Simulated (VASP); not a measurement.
# RuBrCl in VASP: relaxation of cell and atoms with LDA

Aim: the relaxation of cell and atoms of RuBrCl with LDA.

All numbers are computed with VASP 6.6.1; they aren't measurements. Logs are shortened: lines on timing, memory, paths and dates and some standing lists are left out, and cuts for length are marked.

### 1 The cell of the first run

The cell holds a slab with vacuum, 3 atoms: a = 3.544 Å, b = 3.544 Å, c = 30.414 Å, α = 90.00°, β = 90.00°, γ = 120.00°.

### 2 Relaxation of cell and atoms, LDA

INCAR reads:

```
PREC     = Accurate       # precision mode
ENCUT    = 600            # plane-wave cutoff, eV
EDIFF    = 1E-6           # SCF threshold, eV
ISMEAR   = -1             # smearing method
SIGMA    = 0.02           # smearing width, eV
LREAL    = F              # projectors in reciprocal space
LASPH    = T              # aspherical terms in the spheres
NELM     = 60             # most SCF steps
ALGO     = Normal         # electronic algorithm
ISIF     = 3              # what is computed and relaxed
LWAVE    = F              # write WAVECAR
LCHARG   = F              # write CHGCAR
LDIPOL   = T            
IDIPOL   = 3            
DIPOL    = 0.5 0.5 0.296
GGA      = CA             # functional
IBRION   = 2              # ionic algorithm
NSW      = 80             # ionic steps
EDIFFG   = -0.005         # ionic threshold
```

KPOINTS reads:

```
Automatic mesh
0
Gamma
  12 12 1
```

POSCAR reads:

```
RuBrCl
1.0
    3.5441559964      0.0000000000      0.0000000000
   -1.7720779982      3.0693291279      0.0000000000
    0.0000000000      0.0000000000     30.4143633616
Ru Cl Br
1 1 1
Direct
    0.3333333333      0.6666666667      0.2898052133
    0.6666666667      0.3333333333      0.3496097045
    0.6666666667      0.3333333333      0.2483235392
```

Potentials or basis: VASP PAW LDA potentials, release 64 (Ru_pv, Cl, Br).

Run with:

```bash
$ cat potpaw_LDA.64/Ru_pv/POTCAR potpaw_LDA.64/Cl/POTCAR potpaw_LDA.64/Br/POTCAR > POTCAR
$ mpirun -np 1 vasp_std > vasp.out
```

OUTCAR:

```text
PREC = Accurate
   ENCUT = 600
   EDIFF = 1E-6
   ISMEAR = -1
   LREAL = F
   LASPH = T
   NELM = 60
   ISIF = 3
   GGA = CA
   IBRION = 2
   NSW = 80
   EDIFFG = -0.005

 ion  position               nearest neighbor table
   1  0.333  0.667  0.290-   3 2.40   3 2.40   3 2.40   2 2.74   2 2.74   2 2.74
   2  0.667  0.333  0.350-   1 2.74   1 2.74   1 2.74
   3  0.667  0.333  0.248-   1 2.40   1 2.40   1 2.40

  LATTYP: Found a hexagonal cell.
 ALAT       =     3.5441559964
 C/A-ratio  =     8.5815532365

  Lattice vectors:

 A1 = (   3.5441559964,   0.0000000000,   0.0000000000)
 A2 = (  -1.7720779982,   3.0693291279,   0.0000000000)
 A3 = (   0.0000000000,   0.0000000000,  30.4143633616)

Analysis of symmetry for initial positions (statically):
=====================================================================
 Subroutine PRICEL returns:
 Original cell was already a primitive cell.

 Routine SETGRP: Setting up the symmetry group for a
 hexagonal supercell.

 Subroutine GETGRP returns: Found  6 space group operations
 (whereof  6 operations were pure point group operations)
 out of a pool of 24 trial point group operations.

The static configuration has the point symmetry C_3v.

Analysis of symmetry for dynamics (positions and initial velocities):
=====================================================================
 Subroutine PRICEL returns:
 Original cell was already a primitive cell.

 Routine SETGRP: Setting up the symmetry group for a
 hexagonal supercell.

 Subroutine GETGRP returns: Found  6 space group operations
 (whereof  6 operations were pure point group operations)
 out of a pool of 24 trial point group operations.

The dynamic configuration has the point symmetry C_3v.

 Subroutine INISYM returns: Found  6 space group operations
 (whereof  6 operations are pure point group operations),
 and found     1 'primitive' translations

----------------------------------------------------------------------------------------

                                     Primitive cell

  volume of cell :     330.8530

  direct lattice vectors                    reciprocal lattice vectors
     3.544155996  0.000000000  0.000000000     0.282154623  0.162902048  0.000000000
    -1.772077998  3.069329128  0.000000000     0.000000000  0.325804095  0.000000000
     0.000000000  0.000000000 30.414363362     0.000000000  0.000000000  0.032879202

  length of vectors
     3.544155996  3.544155996 30.414363362     0.325804095  0.325804095  0.032879202

  position of ions in fractional coordinates (direct lattice)
     0.333333333  0.666666667  0.289805213
     0.666666667  0.333333333  0.349609704
     0.666666667  0.333333333  0.248323539

  ion indices of the primitive-cell ions
   primitive index   ion index
                 1           1
                 2           2
                 3           3

----------------------------------------------------------------------------------------

 KPOINTS: Automatic mesh

Automatic generation of k-mesh.
 Grid dimensions read from file:
 generate k-points for:   12   12    1

 Generating k-lattice:

  Cartesian coordinates                     Fractional coordinates (reciprocal lattice)
     0.023512885  0.013575171  0.000000000     0.083333333  0.000000000  0.000000000
     0.000000000  0.027150341  0.000000000     0.000000000  0.083333333  0.000000000
     0.000000000  0.000000000  0.032879202     0.000000000  0.000000000  1.000000000

  Length of vectors
     0.027150341  0.027150341  0.032879202

  Shift w.r.t. Gamma in fractional coordinates (k-lattice)
     0.000000000  0.000000000  0.000000000

 Subroutine IBZKPT returns following result:
 ===========================================

 Found     19 irreducible k-points:

 Following reciprocal coordinates:
            Coordinates               Weight
  0.000000  0.000000  0.000000      1.000000
  0.083333 -0.000000  0.000000      6.000000
  0.166667  0.000000  0.000000      6.000000
  0.250000  0.000000  0.000000      6.000000
  0.333333  0.000000  0.000000      6.000000
  0.416667 -0.000000  0.000000      6.000000
[... 11 lines left out ...]
  0.333333  0.250000  0.000000     12.000000
  0.333333  0.333333  0.000000      2.000000
   k-points           NKPTS =     19   k-points in BZ     NKDIM =     19   number of bands    NBANDS=     18
   number of dos      NEDOS =    301   number of ions     NIONS =      3
   total plane-waves  NPLWV = 196000
   dimension x,y,z NGX =    28 NGY =   28 NGZ =  250
   dimension x,y,z NGXF=    56 NGYF=   56 NGZF=  500
   ions per type =               1   1   1
   NGX,Y,Z   is equivalent  to a cutoff of  13.13, 13.13, 13.67 a.u.
   NGXF,Y,Z  is equivalent  to a cutoff of  26.27, 26.27, 27.33 a.u.
 SYSTEM =  unknown system
   PREC   = accura    normal or accurate (medium, high low for compatibility)
   ISTART =      0    job   : 0-new  1-cont  2-samecut
   ICHARG =      2    charge: 1-file 2-atom 10-const
   ISPIN  =      1    spin polarized calculation?
   LNONCOLLINEAR =      F non collinear calculations
   LSORBIT =      F    spin-orbit coupling
   LASPH  =      T    aspherical Exc in radial PAW
   ENCUT  =  600.0 eV  44.10 Ry    6.64 a.u.   7.08  7.08 60.75*2*pi/ulx,y,z
   NELM   =     60;   NELMIN=  2; NELMDL= -5     # of ELM steps
   EDIFF  = 0.1E-05   stopping-criterion for ELM
   LREAL  =      F    real-space projection
   EDIFFG = -.5E-02   stopping-criterion for IOM
   NSW    =     80    number of steps for IOM
   IBRION =      2    ionic relax: 0-MD 1-quasi-New 2-CG
   NFREE  =      1    steps in history (QN), initial steepest desc. (CG)
   ISIF   =      3    stress and relaxation
   ISYM   =      2    0-nonsym 1-usesym 2-fastsym
   POTIM  = 0.5000    time-step for ionic-motion
   TEBEG  =    0.0;   TEEND  =   0.0 temperature during run
   PSTRESS=    0.0 pullay stress
   NELECT =      28.0000    total number of electrons
   NUPDOWN=      -1.0000    fix difference up-down
   EMIN   =  10.00;   EMAX   =-10.00  energy-range for DOS
   EFERMI =   0.00;   METHOD = LEGACY
   ISMEAR =    -1;   SIGMA  =   0.02  broadening in eV -4-tet -1-fermi 0-gaus
   EFERMI_NEDOS =   21; number of points for ismear=-14 and -15
   IALGO  =     38    algorithm
   IMIX   =      4    mixing-type and parameters
     AMIX     =   0.40;   BMIX     =  1.00
     AMIX_MAG =   1.60;   BMIX_MAG =  1.00
  volume/ion in A,a.u.               =     110.28       744.24
  Fermi-wavevector in a.u.,A,eV,Ry     =   0.718758  1.358255  7.028941  0.516613
  Thomas-Fermi vector in A             =   1.807778
   LORBIT       =      0    0 simple, 1 ext, 2 COOP (PROOUT), +10 PAW based schemes
   GGA     = CA    functional components
   LHFCALC =     F    Hartree Fock is set to
   AEXX    =    0.0000 exact exchange contribution
   IVDW    =     0    specifies the selected vdW correction
   LEPSILON=     F    determine dielectric tensor
   LRPA    =     F    only Hartree local field effects (RPA)
 conjugate gradient relaxation of ions
 non-spin polarized calculation
  energy-cutoff  :      600.00
  volume of cell :      330.85
 maximum number of plane-waves:     11096
   NGX = 15   NGY = 15   NGZ =121

 dipolmoment           0.000000      0.000000     -0.000001 electrons x Angstroem

--------------------------------------- Ionic step        1  -------------------------------------------

 number of electron      28.0000001 magnetization

 Free energy of the ion-electron system (eV)
  ---------------------------------------------------
  ext. energy  EPLUGINS =         0.00000000
  ---------------------------------------------------
  free energy    TOTEN  =       -14.07110964 eV

  energy without entropy =      -14.07110266  energy(sigma->0) =      -14.07110615

------------------------ aborting loop because EDIFF is reached ----------------------------------------

  FORCE on cell =-STRESS in cart. coord.  units (eV):
  Direction    XX          YY          ZZ          XY          YZ          ZX
  --------------------------------------------------------------------------------------
  -------------------------------------------------------------------------------------
  Total       -2.6242741     -2.6242741     -1.9932377      0.0000000      0.0000000      0.0000000
  in kB      -12.7082207    -12.7082207     -9.6523853      0.0000000      0.0000000      0.0000000
  external PRESSURE =     -11.6896089 kB  Pullay stress =       0.0000000 kB
[... 281 lines left out ...]
  energy  without entropy=      -14.1622865639  energy(sigma->0) =      -14.16228810

--------------------------------------- Ionic step        9  -------------------------------------------

 number of electron      28.0000003 magnetization

 dipolmoment           0.000000      0.000000      0.161339 electrons x Angstroem

 Free energy of the ion-electron system (eV)
  ---------------------------------------------------
  ext. energy  EPLUGINS =         0.00000000
  ---------------------------------------------------
  free energy    TOTEN  =       -14.16229154 eV

  energy without entropy =      -14.16228854  energy(sigma->0) =      -14.16229004

 E-fermi :  -2.6124     XC(G=0):  -2.4639

 val. band max:       -2.7796511604   @ k =   0.3333   0.3333   0.0000
 cond. band min:      -2.3957925954   @ k =   0.5000   0.0000   0.0000
 fundamental gap:      0.3838585650
 Fermi energy:        -2.6124394313

 k-point     1 :       0.0000    0.0000    0.0000
  band No.  band energies     occupation
      1     -45.5861      2.00000
      2     -45.3290      2.00000
      3     -45.3290      2.00000
      4     -21.1332      2.00000
      5     -18.1625      2.00000
      6     -10.1524      2.00000
[... 10 lines left out ...]
     17      -0.4107      0.00000
     18       0.6011      0.00000
[... 363 lines left out ...]
      4     -20.3421      2.00000
      5     -17.5542      2.00000
      6     -10.3181      2.00000
[... 10 lines left out ...]
     17       2.1337      0.00000
     18       2.7245      0.00000

------------------------ aborting loop because EDIFF is reached ----------------------------------------

 vacuum level on the upper side and lower side of the slab       (xc-potential included)         1.227        -1.561

  FORCE on cell =-STRESS in cart. coord.  units (eV):
  Direction    XX          YY          ZZ          XY          YZ          ZX
  --------------------------------------------------------------------------------------
  -------------------------------------------------------------------------------------
  Total        0.0074760      0.0074760      0.0143566      0.0000000      0.0000000      0.0000000
  in kB        0.0386885      0.0386885      0.0742954      0.0000000      0.0000000      0.0000000
  external PRESSURE =       0.0505574 kB  Pullay stress =       0.0000000 kB

 VOLUME and BASIS-vectors are now :
 -----------------------------------------------------------------------------
  energy-cutoff  :      600.00
  volume of cell :      309.60
      direct lattice vectors                 reciprocal lattice vectors
     3.450467837 -0.000000000  0.000000000     0.289815772  0.167325214  0.000000000
    -1.725233918  2.988192802 -0.000000000     0.000000000  0.334650428  0.000000000
     0.000000000  0.000000000 30.027122255    -0.000000000  0.000000000  0.033303225
[... 9 lines left out ...]
  FREE ENERGIE OF THE ION-ELECTRON SYSTEM (eV)
  ---------------------------------------------------
  free  energy   TOTEN  =       -14.1622915360 eV

  energy  without entropy=      -14.1622885445  energy(sigma->0) =      -14.16229004

 reached required accuracy - stopping structural energy minimisation

 vacuum level on the upper side and lower side of the slab         3.373         0.540
```

It took 19 min on 1 thread of Intel Xeon 6975P-C (Granite Rapids), shared host; peak memory 0.46 GiB.

What came out:

```yaml
Free_energy: -14.1623 eV
Relaxed_cell: a = 3.450 Å, b = 3.450 Å, c = 30.027 Å, α = 90.00°, β = 90.00°, γ = 120.00°
Space_group_after_relaxing_to_0.1_Å: P3m1 (No. 156)
Energy_gained_by_relaxing: 30.4 meV/atom
Ionic_steps: 9
Largest_force_after_relaxing: 0.004 eV/Å
Band_gap_on_the_k_mesh: 0.38 eV (least direct gap 0.64 eV)
```

Forces on the atoms (eV/Å):
```
Ru   0.000  0.000 -0.002
Cl   0.000  0.000  0.004
Br   0.000  0.000 -0.002
```

The path:
```csv
step,energy change (eV),largest force (eV/Å),pressure (GPa),volume (Å³)
1,0.0000,0.7822,-1.17,330.85
2,0.0258,1.8804,1.61,293.79
3,-0.0851,0.3773,-0.07,312.48
4,-0.0851,0.3924,-0.04,312.12
5,-0.0908,0.1185,0.02,309.15
6,-0.0911,0.0376,0.01,309.72
7,-0.0911,0.0392,0.00,309.67
8,-0.0912,0.0121,0.01,309.62
9,-0.0912,0.0044,0.01,309.60
```

Final structure:
```
CELL_PARAMETERS angstrom
3.45047 0.00000 0.00000
-1.72523 2.98819 0.00000
0.00000 0.00000 30.02712
ATOMIC_POSITIONS crystal
Ru 0.33333 0.66667 0.29003
Cl 0.66667 0.33333 0.34916
Br 0.66667 0.33333 0.24855
```

Levels at points of the mesh, in eV from the valence-band top:
```tsv
k point	band 11	band 12	band 13	band 14	band 15	band 16	band 17	band 18
(0.00, 0.00, 0.00)	-3.09	-1.22	-0.64	-0.64	0.67	0.67	2.37	3.38
(0.50, 0.00, 0.00)	-3.11	-2.16	-0.70	-0.58	0.38	0.92	4.08	5.31
```

Caveat: semilocal functionals underestimate gaps, and a narrow one can read as zero.

A second look at the settings:

There is a fault in the input of the VASP run above. ISIF = 3 relaxes the whole cell, including the vector across the vacuum. That length has no physical value to relax to, so the relaxed volume means nothing, and if the vacuum shrinks the periodic images begin to interact. Only the in-plane vectors should relax.

So the calculation was run again with this line in the INCAR, all else as before:

```
LATTICE_CONSTRAINTS = .TRUE. .TRUE. .FALSE.
```

|  | first run | second run |
| --- | --- | --- |
| length of the vector across the vacuum (Å) | 30.027 | 30.414 |
| relaxed length of the first cell vector (Å) | 3.450 | 3.451 |
| relaxed length of the second cell vector (Å) | 3.450 | 3.451 |
| gap on the k mesh (eV) | 0.38 | 0.38 |

The first run's third vector and volume are artefacts of the relaxation. The in-plane vectors agree to 0.002 Å, so those stand.

Both runs used VASP 6.6.1, the later one in a build with local bug fixes that don't change this comparison. The second took 10.0 min on one core of an Intel Xeon 6975P-C, on a shared host.
